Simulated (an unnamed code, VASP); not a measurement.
# Se in VASP and in the unnamed code

The input INCAR:

```
ALGO     = Normal         # electronic algorithm
EDIFF    = 1E-6           # SCF threshold, eV
EDIFFG   = -0.04          # ionic threshold
ENCUT    = 600            # plane-wave cutoff, eV
GGA      = PE             # functional
IBRION   = 2              # ionic algorithm
ISIF     = 3              # what is computed and relaxed
ISMEAR   = 0              # smearing method
LASPH    = T              # aspherical terms in the spheres
LCHARG   = F              # write CHGCAR
LREAL    = F              # projectors in reciprocal space
LWAVE    = F              # write WAVECAR
NELM     = 100            # most SCF steps
NSW      = 90             # ionic steps
PREC     = Accurate       # precision mode
SIGMA    = 0.1            # smearing width, eV
```

KPOINTS

```
k-points
0
Gamma
  6 6 2
```

File POSCAR:

```
Se
1.0
    3.6415298047      0.0000000000      0.0000000000
   -1.8207649024      3.1536573195      0.0000000000
    0.0000000000      0.0000000000     10.0105260254
Se
4
Direct
    0.0000000000      0.0000000000      0.0000000000
    0.0000000000      0.0000000000      0.5000000000
    0.3333333333      0.6666666667      0.0050000000
    0.6666666667      0.3333333333      0.5050000000
```

Input for the unnamed code:

```yaml
crystal:
  lattice:
    - [3.6415298047, 0.0, 0.0]
    - [-1.8207649024, 3.1536573195, 0.0]
    - [0.0, 0.0, 10.0105260254]
  atoms:
    - { symbol: Se, position: [0.0, 0.0, 0.0] }
    - { symbol: Se, position: [0.0, 0.0, 0.5] }
    - { symbol: Se, position: [0.3333333333, 0.6666666667, 0.005] }
    - { symbol: Se, position: [0.6666666667, 0.3333333333, 0.505] }
basis:
  ecutwfc: 420
kpoints:
  mp_grid: { grid: [6, 6, 2] }
hamiltonian:
  xc: pbe
scf:
  occupations: { method: gaussian, width: 0.1 }
  lower_state_search: "off"
output:
  forces: true
  stress: true
  eigenvalues: true
relax:
  adjacent_minimum: "off"
  f_tol: 0.04
  max_steps: 70
  cell: { stress_tol: 0.4 }
```

Alike in both runs: task relaxation of cell and atoms; functional PBE; k mesh 6 × 6 × 2; occupations gaussian, width 0.1 eV; no spin polarisation.

```csv
,VASP,unnamed code
version,VASP 6.6.1,unnamed code
potentials or method,"VASP PAW PBE potentials, release 64 (Se), cutoff 600 eV","scalar-relativistic, plane waves, PAW"
valence electrons in the cell,24,64
```

The unnamed code gave:

| Quantity | Value |
| --- | --- |
| gap on the k mesh at the Fermi level, each at its own relaxed structure (eV) | none |
| relaxed volume (Å³/atom) | 35.28 |
| relaxed length of the cell vector where the two differ most in proportion (Å) | 8.792 |

**Question.** Which values does VASP return?

**Answer.** gap on the k mesh at the Fermi level, each at its own relaxed structure (eV): none; relaxed volume (Å³/atom): 39.59; relaxed length of the cell vector where the two differ most in proportion (Å): 9.873.

A gap of «none» marks a metal or a gap that the smearing closes. One of these differences is far larger than is usual between the two programs; its cause wasn't traced. VASP's potentials hold 24 valence electrons a cell and the unnamed code's 64, so a difference there can come from the potentials and not from the codes.

Noted on VASP's run: the volume moved by over 15 %; too few bands were computed for a metal, which may touch its energy and stress.

A second look at the settings:

There is a warning in the output of the VASP run above:

```
Your highest band is occupied at some k-points! Unless you are
performing a calculation for an insulator or semiconductor, without
unoccupied bands, you have included TOO FEW BANDS!! Please increase
the parameter NBANDS in file INCAR to ensure that the highest band
is unoccupied at all k-points. It is always recommended to include
a few unoccupied bands to accelerate the convergence of
molecular-dynamics runs (even for insulators or semiconductors),
since the presence of unoccupied bands improves wavefunction
prediction and helps to suppress 'band-crossings'.
```

With 16 bands the highest one wasn't always empty. A run without an empty band can't tell whether further states should be occupied, and if they should, its results are off.

So the calculation was run again with this line in the INCAR, all else as before:

```
NBANDS = 23
```

The warning no longer appears.

|  | first run | second run |
| --- | --- | --- |
| relaxed volume per atom (Å³) | 39.59 | 39.59 |
| relaxed length of the third cell vector (Å) | 9.873 | 9.873 |

Here the values hardly move, which could only be known by checking.

Both runs used VASP 6.6.1, the later one in a build with local bug fixes.
